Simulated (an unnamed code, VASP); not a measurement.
# Ge in two plane-wave programs, part 2 of 2

One calculation is typed for both programs; each brings its own data sets. How far apart do they land? The cell is taken from a series of runs on this material, whose earlier steps may have relaxed, scaled, displaced or heated it; both programs get it as it stands.

VASP 6.6.1 and the unnamed code.

So far: Starting point; VASP: zone-centre phonons, PBE.

## 3. The unnamed code: zone-centre phonons, PBE

Level of this step: the unnamed code beside VASP: Kohn-Sham DFT, plane waves, PBE (unnamed code).

The unnamed code runs on its PAW soft_1 files.

The same cell, functional, mesh and smearing now go to the unnamed code, which takes its cutoff from its data sets.

The input, input.yaml:

```yaml
crystal:
  lattice:
    - [4.2456813667, 0.0, 0.0]
    - [-2.1228406833, 3.6768679199, 0.0]
    - [0.0, 0.0, 25.16]
  atoms:
    - { symbol: Ge, position: [0.3333333333, 0.6666666667, 0.4098542084] }
    - { symbol: Ge, position: [0.6666666667, 0.3333333333, 0.3850583512] }
  periodic: [true, true, false]
kpoints:
  mp_grid: { grid: [12, 12, 1] }
hamiltonian:
  xc: pbe
  pseudopotentials: { kind: paw, paw: { folder: soft_1 } }
scf:
  occupations: { method: methfessel_paxton, width: 0.2 }
output:
  eigenvalues: true
phonons:
  method: dfpt
```

Launch:

```sh
$ dft run input.yaml --threads 4 --pin off --max-ram 16384MiB --backend cpu --events-out ev --progress --plain --runs-dir out
```

Numbers of over 12 decimals in the logs are rounded to 6 here.

What it wrote:

```text
Warning: crystal.symmetry: narrowed to the stabiliser of the run's FFT grids — unitary ops 12 → 6. A phonons.method: dfpt run fills in the rows of the dynamical matrix that it does not solve by its symmetry operations, which is exact only for operations that map its FFT grids onto themselves: filled in by any other, the frequencies could depend on the order in which like atoms are typed, or, by more than the grids' own error, on where the crystal sits among the grids' points. Excluded: 6 operations. The run can therefore solve more perturbations, solve them on more k-points, or both, and cost more. [rest of the remark cut]
Engine: dft, aarch64-unknown-linux-gnu
Pseudopotentials: kind: paw
Pseudopotential: Ge, paw, valence charge 14, recommended cutoff 420 eV (normal), soft_1/Ge.paw
Functional definition: PBE
  parameter kappa = 0.804
  parameter beta = 0.066725
  exchange = pbe_x(kappa = kappa, mu = beta*pi^2/3)
  correlation = pbe_c(beta = beta)
Crystal: 2 atoms, lattice volume = 392.768 Å³
Basis set: ecut = 420 eV, 7639 PW (Γ), exchange–correlation on 60×60×360 points (8 copies of the dense FFT grid, shifted against one another)
Bands: 18, of which v1, the nominal top of the filled ones, is band 14 counted from 1 (13 counted from 0)
Symmetry: 12 space group operations
k-points: 43 of 144 (irreducible under 2 space group operations, time reversal used)
Non-local potential: Ge, projectors of the file, l = 0: 2, l = 1: 2, l = 2: 3, l = 3: 1
PAW form: soft (Blöchl's): semilocal exchange-correlation on the pseudo side does not see the compensation charge
PAW one-centre angular grid: Ge, 590 points (default); XC on 64 Gauss nodes
Initial density: superposition of atomic densities (neutral atoms: chi_scale 0, normalization atom)
Initial wavefunctions: pseudopotential atomic-orbital guess
Functional: x = pbe(κ = 0.804, μ = 0.219515), c = pbe(β = 0.066725)
iter 1 solved again at ethr=1.38e-3 eV; its pass at ethr=3.10e-3 eV (dr2=3.87e-1 eV) is discarded
SCF iter   1: F=—  HF=-8588.990373 eV  |F-HF|=—  |Δ(HF+E_count)|=         —  Δρ=9.73e-3  dr2=3.92e-1  ethr=1.38e-3  ⟨swp⟩=1.2  Hψ=5655  notcnv=0
preconditioner: auto → LDOS  [insulator: Δε(μ)=0.471 eV  Ē_g=8.275 eV  σ=0.200 eV  W_gap=0.72  n_scr=32 (ndim 8)  ℏωp=5.3 eV  f_vac=0.791  D(μ)=0.20/eV (n_scr^D=2)  ε∞_Penn≈1.4  β→1.0]
SCF iter   2: F=—  HF=-8588.919236 eV  |F-HF|=—  |Δ(HF+E_count)|=   7.11e-2  S|Δr|=    0.00e0  Δρ=2.07e-3  dr2=2.43e-2  ethr=1.38e-3  ⟨swp⟩=3.5  Hψ=1690  notcnv=0
SCF iter   3: F=—  HF=-8588.909031 eV  |F-HF|=—  |Δ(HF+E_count)|=   1.02e-2  S|Δr|=    0.00e0  Δρ=2.93e-4  dr2=5.41e-4  ethr=8.68e-5  ⟨swp⟩=3.0  Hψ=1468  notcnv=0
SCF iter   4: F=—  HF=-8588.908864 eV  |F-HF|=—  |Δ(HF+E_count)|=   1.68e-4  S|Δr|=    0.00e0  Δρ=8.41e-5  dr2=2.99e-5  ethr=1.93e-6  ⟨swp⟩=3.3  Hψ=1493  notcnv=0
SCF iter   5: F=—  HF=-8588.908855 eV  |F-HF|=—  |Δ(HF+E_count)|=   8.24e-6  S|Δr|=    0.00e0  Δρ=1.29e-5  dr2=4.01e-7  ethr=1.07e-7  ⟨swp⟩=2.7  Hψ=1472  notcnv=0
SCF iter   6: F=—  HF=-8588.908811 eV  |F-HF|=—  |Δ(HF+E_count)|=   4.40e-5  S|Δr|=    0.00e0  Δρ=7.26e-6  dr2=1.59e-7  ethr=1.43e-9  ⟨swp⟩=3.0  Hψ=1985  notcnv=0
SCF iter   7: F=—  HF=-8588.908811 eV  |F-HF|=—  |Δ(HF+E_count)|=   1.68e-7  S|Δr|=    0.00e0  Δρ=1.84e-6  dr2=1.03e-8  ethr=5.69e-10  ⟨swp⟩=2.0  Hψ=1400  notcnv=0
SCF iter   8: F=—  HF=-8588.908811 eV  |F-HF|=—  |Δ(HF+E_count)|=   1.02e-8  S|Δr|=    0.00e0  Δρ=2.77e-7  dr2=2.11e-10  ethr=3.69e-11  ⟨swp⟩=3.0  Hψ=1481  notcnv=0
SCF iter   9: F=-8588.908811 eV  HF=-8588.908811 eV  |F-HF|=5.46e-12  |Δ(HF+E_count)|=  3.60e-10  S|Δr|=    0.00e0  Δρ=1.45e-8  dr2=1.29e-12  ethr=1.00e-12  ⟨swp⟩=11.4  Hψ=6424  notcnv=0
SCF 1 converged in 9 iterations: F = -8588.908811 eV  dr2 = 1.29e-12
  greatest PAW one-centre occupation: 0.998 electrons in one spin orbital (limit 2), on the Ge atom at site 1 (counted from 0), in its partial waves of l = 2
DFPT response loops at Γ: preconditioner auto → none (partly filled bands, converged f_vac=0.804); β = 0.50; Broyden in place of MSR1
SCF converged after 9 iterations
Stability not checked: this state was not tested for a lower state beside it, because cold or Methfessel-Paxton smearing, or corrected tetrahedra, fill the levels in a way that the test cannot read (fill_not_monotonic; see scf.lower_state_search)
Free energy (F): -8588.908811 eV
Harris-Foulkes:  -8588.908811 eV  (|F-HF|=5.46e-12)
Internal energy: -8588.908548 eV  (E = F + TS)
E sigma→0 (E₀):  -8588.908745 eV
Entropy (-TS):   -0.000263 eV (-0.132 meV/atom)
Fermi energy:    -4.536698 eV
--- Per-component energies (eV) ---
  E_band       = -655.049017
  E_kinetic    = 180.512659
  E_local      = -30116.658624  (includes V_loc(G=0)·N_el)
  E_nonlocal   = 430.548777
  E_hartree    = 14775.272494
  E_xc         = -140.881298
  E_vxc        = -126.564697  (∫ρ·V_xc dr)
  E_paw        = -4021.284001  (= ΣΔE_a)
  E_vpaw       = -573.432010  (= ΣTr[D̂ρ^β])
  E_aug_tail   = 0.000028  (compensation charges beyond the density's cutoff)
  E_ewald      = 10303.581416
  E_smearing   = -0.000263  (= −TS)
  E_closure    = 0.000000  (closes the sum)
  Σ components = -8588.908811   (vs F -8588.908811, Δ=0.00e0)
--- Band table (eV; the first three rows and the last of 43) ---
  k-point 0: bands = [... 10 lower, -15.2870, -7.9973, -5.2656, -5.2656, -4.9692, -2.0160, -1.0762, -1.0762]
  k-point 1: bands = [... 10 lower, -15.2206, -8.1661, -6.0288, -5.3939, -4.0573, -2.0012, -1.1657, -0.8267]
  k-point 2: bands = [... 10 lower, -15.0232, -8.7738, -6.4179, -5.6948, -3.3320, -2.0269, -1.0392, -0.1781]
  k-point 42: bands = [... 10 lower, -13.6263, -11.5514, -7.5334, -5.3728, -3.5372, -0.8692, 0.0147, 0.4225]
--- Phonons (Γ-DFPT): 4 representative perturbations + reference, on 43 of 144 k-points (Σ response iterations 13) ---
  ASR residual: 1.897e-5 → 0.000e0 eV/Å²; symmetrization residual: 1.239e-5 eV/Å²
  The last average, over the group as it would stand without the narrowing to the FFT grids, took up to 1.776e-15 eV/Å² of the zone centre's force constants
  ASR residual per site (eV/Å²): 1.69e-5 1.90e-5
  Γ frequencies (cm⁻¹): 0.00 0.00 0.00 163.40 239.44 239.44
  non-analytic LO–TO correction: not included (Born effective charges unavailable; polar crystals: no LO–TO splitting at Γ)
```

Elapsed: 30 s, on 4 threads of Arm Neoverse V2, shared host; peak memory 1.4 GiB.

Reading the cycles: dr2 is the Hartree energy of the density residual (eV), the measure of convergence; HF is the Harris–Foulkes estimate of the energy, which meets the free energy F at convergence.

## 4. Comparison

Known differences besides the potentials themselves: the unnamed code cuts the interaction across the vacuum, VASP repeats the sheet with a dipole correction (LDIPOL); the cutoff is 420 eV in the unnamed code and 500 eV in VASP. Total energies have different zeros and are not compared.

Compared:

```
                  quantity  unnamed  VASP  difference
     optical mode 1 (cm⁻¹)   163.4  163.1     +0.18 %
optical mode 2 to 3 (cm⁻¹)   239.4  238.7     +0.33 %
```

Modes are paired by rising frequency, not by their patterns, so a pair may set unlike modes beside each other; they are those without the splitting of longitudinal modes. Where the cell holds vacuum, a pressure given here is an average over it and none of the material.

## 5. Outcome

```
r.m.s. difference of the optical zone-centre modes, each program's sorted by frequency (zone-centre phonons, PBE) : 0.66 cm⁻¹
```

In words: The r.m.s. difference of the optical zone-centre modes, each program's sorted by frequency is 0.66 cm⁻¹ (zone-centre phonons, PBE). Such differences can come from data sets, numerical settings and the points named under the comparisons, not from the functional's error against experiment.

## Rerun: the dipole correction in a response run

The run discussed here is shown in an earlier part, not in this one.

The input of VASP's phonon run of Ge at PBE combines linear response (IBRION = 8) with the dipole correction (LDIPOL). VASP doesn't warn of that, but in this version the combination can spoil the modes that move atoms along the normal.

The rerun leaves the dipole correction out. Changes to INCAR:

```diff
-LDIPOL = .TRUE.
-IDIPOL = 3
-DIPOL = 0.5 0.5 0.397
-LVHAR = .TRUE.
-KPAR = 2
+KPAR = 4
```

KPAR shares the k points among the ranks. The runs of the test:

| run | LDIPOL |
| --- | --- |
| first run | on |
| rerun | off |
| finite displacements | on |

The modes in cm⁻¹, with imaginary ones negative and each column sorted, so that a row need not be the same vibration throughout:

| no. | first run | rerun | finite displacements | unnamed code, unchanged |
| --- | --- | --- | --- | --- |
| 1 | 0.0 | 0.0 | 0.0 | 0.0 |
| 2 | 0.0 | 0.0 | 0.0 | 0.0 |
| 3 | 0.0 | 0.0 | 0.0 | 0.0 |
| 4 | 163.1 | 162.2 | 162.5 | 163.4 |
| 5 | 238.7 | 238.7 | 238.8 | 239.4 |
| 6 | 238.7 | 238.7 | 238.8 | 239.4 |

Finite displacements (IBRION = 6) are an independent check, and do work with the dipole correction. Row by row, the rerun and that check differ by at most 0.3 cm⁻¹. The first run was on 2 MPI ranks of AMD EPYC 7R43 (Zen 3), shared host. The new runs used another build of VASP 6.6.1, on 4 MPI ranks of AMD EPYC (Zen 4) in a virtual machine, shared host.

Row by row, the first run and the rerun differ by at most 0.9 cm⁻¹. Row by row, the rerun and the unnamed code differ by at most 1.2 cm⁻¹. The other numbers above are still those of the first settings.

[Lines on the potential files, build, host, timing and source positions are cut from VASP's logs without a mark.]

[Logs are printed without paths, hosts, clocks, repeated set-up lines and the standing remarks that a program may print on its own settings, such as how far it seeks lower states.]

[Hosts, paths, dates, database ids (printed as entryN), source tags and the programs' standing remarks are cut or masked in the printed files.]

[VASP runs that did not converge can be left out without a line of their own.]
